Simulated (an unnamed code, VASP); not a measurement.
# Cross-check of AlAs between VASP and the unnamed code, part 2 of 2

Wanted: the spread between two codes on one cell, functional and k mesh. The cell is taken from a series of runs on this material, whose earlier steps may have relaxed, scaled, displaced or heated it; both programs get it as it stands.

VASP 6.6.1 and the unnamed code.

So far: The starting structure; VASP: zone-centre phonons, PBE.

**3. The unnamed code: zone-centre phonons, PBE**

Level of this step: the unnamed code beside VASP: Kohn-Sham DFT, plane waves, PBE (unnamed code).

The unnamed code runs on its default PAW (the set named soft_2) files.

The same cell, functional and mesh now go to the unnamed code, which takes its cutoff from its data sets.

File input.yaml:

```yaml
crystal:
  lattice:
    - [0.0, 2.8304, 2.8304]
    - [2.8304, 0.0, 2.8304]
    - [2.8304, 2.8304, 0.0]
  atoms:
    - { symbol: Al, position: [0.0, 0.0, 0.0] }
    - { symbol: As, position: [0.25, 0.25, 0.25] }
kpoints:
  mp_grid: { grid: [8, 8, 8] }
hamiltonian:
  xc: pbe
scf:
  occupations: { method: fixed }
output:
  eigenvalues: true
phonons:
  method: dfpt
  dielectric: true
  rigid_motions: translations
```

Command:

```console
> dft run input.yaml --threads 4 --pin off --max-ram 7168MiB --backend cpu --events-out ev --progress --plain --runs-dir out
```

Numbers of over 12 decimals in the logs are rounded to 6 here.

What it wrote:

```text
Engine: dft, aarch64-unknown-linux-gnu
Pseudopotentials: kind: paw
Pseudopotential: Al, paw, valence charge 3, recommended cutoff 420 eV (normal), Al.paw
Pseudopotential: As, paw, valence charge 15, recommended cutoff 420 eV (normal), As.paw
Functional definition: PBE
  parameter kappa = 0.804
  parameter beta = 0.066725
  exchange = pbe_x(kappa = kappa, mu = beta*pi^2/3)
  correlation = pbe_c(beta = beta)
Crystal: 2 atoms, lattice volume = 45.350 Å³
Basis set: ecut = 420 eV, 893 PW (Γ), exchange–correlation on 54×54×54 points (8 copies of the dense FFT grid, shifted against one another)
Bands: 13, of which v1, the nominal top of the filled ones, is band 9 counted from 1 (8 counted from 0)
Symmetry: 24 space group operations
k-points: 95 of 512 (irreducible under 4 space group operations, time reversal used)
Non-local potential: Al, projectors of the file, l = 0: 2, l = 1: 2, l = 2: 1
Non-local potential: As, projectors of the file, l = 0: 2, l = 1: 2, l = 2: 3, l = 3: 1
PAW form: soft (Blöchl's): semilocal exchange-correlation on the pseudo side does not see the compensation charge
PAW one-centre angular grid: Al, 110 points (default); XC on 64 Gauss nodes
PAW one-centre angular grid: As, 590 points (default); XC on 64 Gauss nodes
Initial density: superposition of atomic densities (neutral atoms: chi_scale 0, normalization atom), corrected by the library's trained network
Initial wavefunctions: pseudopotential atomic-orbital guess
Functional: x = pbe(κ = 0.804, μ = 0.219515), c = pbe(β = 0.066725)
SCF iter   1: F=—  HF=-5394.602390 eV  |F-HF|=—  |Δ(HF+E_count)|=         —  Δρ=1.65e-3  dr2=2.27e-3  ethr=1.77e-3  ⟨swp⟩=4.9  Hψ=6387  notcnv=0  defer=175
preconditioner: auto → none  [insulator: Δε(μ)=1.420 eV  Ē_g=9.908 eV  n_scr=14 (ndim 8)  ℏωp=15.6 eV  f_vac=0.006  ε∞_Penn≈3.5]
SCF iter   2: F=—  HF=-5394.601533 eV  |F-HF|=—  |Δ(HF+E_count)|=   8.57e-4  Δρ=4.99e-4  dr2=1.07e-4  ethr=1.26e-5  ⟨swp⟩=2.1  Hψ=2373  notcnv=0  defer=180
SCF iter   3: F=—  HF=-5394.601574 eV  |F-HF|=—  |Δ(HF+E_count)|=   4.14e-5  Δρ=2.03e-4  dr2=1.29e-5  ethr=5.97e-7  ⟨swp⟩=1.9  Hψ=1479  notcnv=0  defer=87
SCF iter   4: F=—  HF=-5394.601586 eV  |F-HF|=—  |Δ(HF+E_count)|=   1.14e-5  Δρ=2.28e-5  dr2=1.19e-7  ethr=7.19e-8  ⟨swp⟩=2.0  Hψ=1610  notcnv=0
SCF iter   5: F=—  HF=-5394.601586 eV  |F-HF|=—  |Δ(HF+E_count)|=   8.59e-8  Δρ=2.04e-6  dr2=1.95e-9  ethr=6.60e-10  ⟨swp⟩=2.9  Hψ=2025  notcnv=0
SCF iter   6: F=—  HF=-5394.601586 eV  |F-HF|=—  |Δ(HF+E_count)|=  8.40e-10  Δρ=7.21e-7  dr2=1.91e-10  ethr=1.00e-12  ⟨swp⟩=7.5  Hψ=7264  notcnv=0
SCF iter   7: F=-5394.601586 eV  HF=-5394.601586 eV  |F-HF|=1.09e-11  |Δ(HF+E_count)|=  1.89e-10  Δρ=2.05e-7  dr2=1.59e-11  ethr=1.00e-12  ⟨swp⟩=6.0  Hψ=5030  notcnv=0
SCF 1 converged in 7 iterations: F = -5394.601586 eV  dr2 = 1.59e-11
  greatest PAW one-centre occupation: 0.999 electrons in one spin orbital (limit 2), on the As atom at site 1 (counted from 0), in its partial waves of l = 2
DFPT response loops at Γ: preconditioner auto → none (the input reference at scf.mixing.eps_inf says where Resta's filter doesn't serve); β = 0.50; Broyden in place of MSR1
── the response to a field inside a basis, on 8×8×8 k-points: an SCF that follows is theirs, and a resumed run solves both again ──
Bands: 10, of which v1, the nominal top of the filled ones, is band 9 counted from 1 (8 counted from 0)
k-points: 60 of 512 (irreducible under 6 space group operations, time reversal used)
Initial density: handed on by an earlier stage of this run
Initial wavefunctions: pseudopotential atomic-orbital guess (no wavefunctions were taken with the density)
Eigensolver: Dense (60 Hₖ)
SCF iter   1: F=—  HF=-5394.601032 eV  |F-HF|=—  |Δ(HF+E_count)|=         —  Δρ=8.70e-5  dr2=3.37e-6  ethr=1.00e-1
preconditioner: auto → none  [insulator: Δε(μ)=1.641 eV  Ē_g=7.711 eV  n_scr=14 (ndim 8)  ℏωp=15.6 eV  f_vac=0.005  ε∞_Penn≈5.1]
SCF iter   2: F=—  HF=-5394.601032 eV  |F-HF|=—  |Δ(HF+E_count)|=   2.50e-7  Δρ=4.31e-5  dr2=5.16e-7  ethr=1.87e-8
SCF iter   3: F=-5394.601032 eV  HF=-5394.601032 eV  |F-HF|=5.95e-8  |Δ(HF+E_count)|=   2.92e-7  Δρ=1.67e-5  dr2=8.77e-8  ethr=2.87e-9
SCF 1 converged in 3 iterations: F = -5394.601032 eV  dr2 = 8.77e-8
DFPT response loops at Γ: mixed as the last ones told, above
WARN: field response: ε∞ stands inside a basis, on 8×8×8 points; the force constants stand on the 8×8×8 k-mesh, whose period is 11.38 times the interband length at k = (0.0000, 0.0000, 0.0000), direct gap 2.054 eV, under 14: take them and everything formed from them as unconverged, and compare with a denser kpoints.mp_grid
SCF converged after 7 iterations
Free energy (F): -5394.601586 eV
Harris-Foulkes:  -5394.601586 eV  (|F-HF|=1.09e-11)
Internal energy: -5394.601586 eV  (E = F + TS)
E sigma→0 (E₀):  -5394.601586 eV
Fermi energy:    6.367077 eV
--- Per-component energies (eV) ---
  E_band       = -266.311656
  E_kinetic    = 126.813921
  E_local      = -2113.596684  (includes V_loc(G=0)·N_el)
  E_nonlocal   = -659.939210
  E_hartree    = 1130.642444
  E_xc         = -119.114234
  E_vxc        = -108.460287  (∫ρ·V_xc dr)
  E_paw        = -2303.071770  (= ΣΔE_a)
  E_vpaw       = 227.585530  (= ΣTr[D̂ρ^β])
  E_aug_tail   = 0.000006  (compensation charges beyond the density's cutoff)
  E_ewald      = -1456.336059
  E_smearing   = -0.000000  (= −TS)
  E_closure    = -0.000000  (closes the sum)
  Σ components = -5394.601586   (vs F -5394.601586, Δ=0.00e0)
--- Band table (eV; the first three rows and the last of 95) ---
  k-point 0: bands = [... 5 lower, -5.4965, 6.3671, 6.3671, 6.3671, 8.4211, 10.6706, 10.6706, 10.6706]
  k-point 1: bands = [... 5 lower, -5.3438, 4.9437, 6.2069, 6.2069, 9.1675, 10.9518, 10.9518, 11.0734]
  k-point 2: bands = [... 5 lower, -4.9203, 2.9885, 5.8906, 5.8906, 8.9908, 11.2919, 11.2919, 12.8236]
  k-point 94: bands = [... 5 lower, -3.5011, 1.2909, 3.1983, 3.5536, 10.6960, 12.0178, 12.0829, 12.4338]
--- Phonons (Γ-DFPT): 2 representative perturbations + reference, on 95 of 512 k-points (Σ response iterations 6) ---
  k mesh reduced under 4 symmetry operations, with k and −k counted as one. Each operation leaves every solved perturbation unchanged. A smaller set is not considered because the run solves the response to a homogeneous field
  ASR residual: 3.592e-5 → 0.000e0 eV/Å²; symmetrization residual: 1.358e-6 eV/Å²
  ASR residual per site (eV/Å²): 3.59e-5 3.59e-5
  Γ frequencies (cm⁻¹): 0.00 0.00 0.00 359.89 359.89 359.89
  ε∞ (high-frequency dielectric tensor):
        9.283407     0.000000    -0.000000
        0.000000     9.283407     0.000000
       -0.000000     0.000000     9.283407
  ε⁰ (static dielectric tensor: ions relaxed, cell fixed):
       11.210575    -0.000000    -0.000000
       -0.000000    11.210575    -0.000000
       -0.000000    -0.000000    11.210575
  ε⁰ − ε∞ (ionic part):
        1.927167    -0.000000    -0.000000
       -0.000000     1.927167    -0.000000
       -0.000000    -0.000000     1.927167
  softest optical mode at Γ: 359.89 cm⁻¹; the repairs (sum rule, projections) moved no ω² at Γ by more than (0.67 cm⁻¹)²
  Born effective charges Z* (e; rows j = field, columns β = displacement):
    site 0:
         2.13625   -0.00000    0.00000
        -0.00000    2.13625    0.00000
        -0.00000   -0.00000    2.13625
    site 1:
        -2.13625    0.00000   -0.00000
         0.00000   -2.13625   -0.00000
         0.00000    0.00000   -2.13625
  Z* charge neutrality: 4.407e-4 e pre-enforcement
  solved inside a basis spanned on kpoints, on 8×8×8 k-points, its susceptibility summed on 12×12×12: ε∞ is read to err by 2.9e-2, Z* by 1.6e-2 e (field_mesh: kpoints solves on kpoints); Z* is corrected for what the basis lacks
  optical modes at Γ without the LO–TO term, one row a degenerate level:
      ω (cm⁻¹)  modes    IR ((D/Å)²/amu)
        359.89      3            15.9222
  optical modes at Γ + LO–TO along q̂ = [1.0000, 0.0000, 0.0000]:
      ω (cm⁻¹)  modes    IR ((D/Å)²/amu)
        359.89      2            10.6148
        395.49      1             5.3074
  optical modes at Γ + LO–TO along q̂ = [0.0000, 1.0000, 0.0000]:
      ω (cm⁻¹)  modes    IR ((D/Å)²/amu)
        359.89      2            10.6148
        395.49      1             5.3074
  optical modes at Γ + LO–TO along q̂ = [0.0000, 0.0000, 1.0000]:
      ω (cm⁻¹)  modes    IR ((D/Å)²/amu)
        359.89      2            10.6148
        395.49      1             5.3074
```

Run time: 14 s. Hardware: 4 threads of Arm Neoverse V2, shared host; peak memory 0.5 GiB.

**4. Differences**

Known differences besides the potentials themselves: fixed occupations in the unnamed code, narrow Gaussian smearing in VASP; VASP's response is taken on the typed mesh, the unnamed code refines its own for the field response alone; the data sets hold 18 valence electrons in the unnamed code (on its default PAW (the set named soft_2) files) and 8 in VASP; the cutoff is 420 eV in the unnamed code and 500 eV in VASP. Total energies have different zeros and are not compared.

Compared:

```csv
quantity,unnamed code,VASP,difference
ε∞ xx,9.28,9.78,-5.05 %
ε∞ yy,9.28,9.78,-5.05 %
ε∞ zz,9.28,9.78,-5.05 %
Born charge of Al1 (mean of the diagonal) (e),2.14,2.14,-0.01
Born charge of As2 (mean of the diagonal) (e),-2.14,-2.14,+0.01
optical mode 1 to 3 (cm⁻¹),359.9,361.3,-0.38 %
```

Modes are paired by rising frequency, not by their patterns, so a pair may set unlike modes beside each other; they are those without the splitting of longitudinal modes.

**5. What came out**

| Property | Result |
| --- | --- |
| difference in ε∞ xx (zone-centre phonons, PBE) | -5.0 % |

In words: The difference in ε∞ xx is -5.0 % (zone-centre phonons, PBE), at about the 5 % picked in this series as the mark of a large difference. The data sets hold unlike numbers of valence electrons (18 in the unnamed code and 8 in VASP), so part of the differences may come from the potentials. What causes the difference of the zone-centre phonons, PBE pair stays open here. Such differences can come from data sets, numerical settings and the points named under the comparisons, not from the functional's error against experiment.

**Correction: too coarse a k mesh for the dielectric tensor**

The run discussed here is from an earlier part, so its input isn't shown above.

The dielectric tensor of VASP's phonon run of AlAs at PBE comes from a 8×8×8 mesh. It converges far more slowly with the k mesh than the energy does, because the transitions with the least energy weigh most and often lie in a small part of the zone. VASP doesn't warn of that, so only denser meshes can show it.

The rerun has a denser mesh (without the modes, to save time). Changes to INCAR:

```diff
-IBRION = 8
-KPAR = 2
+KPAR = 8
```

KPOINTS:

```
Automatic mesh
0
Gamma
16 16 16
0 0 0
```

KPAR shares the k points among the ranks. The runs side by side:

| run | k mesh | ε∞ xx | Born charge xx of the first Al (e) | Born charge xx of the first As (e) |
| --- | --- | --- | --- | --- |
| first run | 8×8×8 | 9.777 | 2.144 | -2.144 |
| the same again | 8×8×8 | 9.777 | 2.144 | -2.144 |
| test | 12×12×12 | 9.341 | 2.119 | -2.119 |
| rerun | 16×16×16 | 9.300 | 2.118 | -2.118 |

The last step of the series changes these results by at most 0.041 in ε∞ and 0.002 e, which is about how well the rerun is converged in this setting. The first run was on 2 MPI ranks of Intel Xeon Platinum 8259CL at 2.50GHz (Skylake/Cascade Lake), shared host. The new runs used another build of VASP 6.6.1, on 8 MPI ranks of AMD EPYC (Zen 3) in a virtual machine, shared host.

ε∞ xx goes from 9.777 to 9.300 (-4.9 %). The new values replace the first ones. The other numbers above are still those of the first settings.

Beside the unnamed code, whose run is unchanged and keeps its own mesh (differences are the unnamed code less VASP):

| quantity | unnamed code | VASP, first | VASP, rerun | difference, first | difference, rerun |
| --- | --- | --- | --- | --- | --- |
| ε∞ xx | 9.283 | 9.777 | 9.300 | -0.494 | -0.017 |
| mean Born charge of the first Al (e) | 2.136 | 2.144 | 2.118 | -0.007 | +0.019 |
| mean Born charge of the first As (e) | -2.136 | -2.144 | -2.118 | +0.007 | -0.019 |

The rerun lies closer to the unnamed code in some rows, and farther from it in others.

[Lines on the potential files, build, host, timing and source positions are cut from VASP's logs without a mark.]

[Logs are printed without paths, hosts, clocks, repeated set-up lines and the standing remarks that a program may print on its own settings, such as how far it seeks lower states.]

[Hosts, paths, dates, database ids (printed as entryN), source tags and the programs' standing remarks are cut or masked in the printed files.]

[VASP runs that did not converge can be left out without a line of their own.]
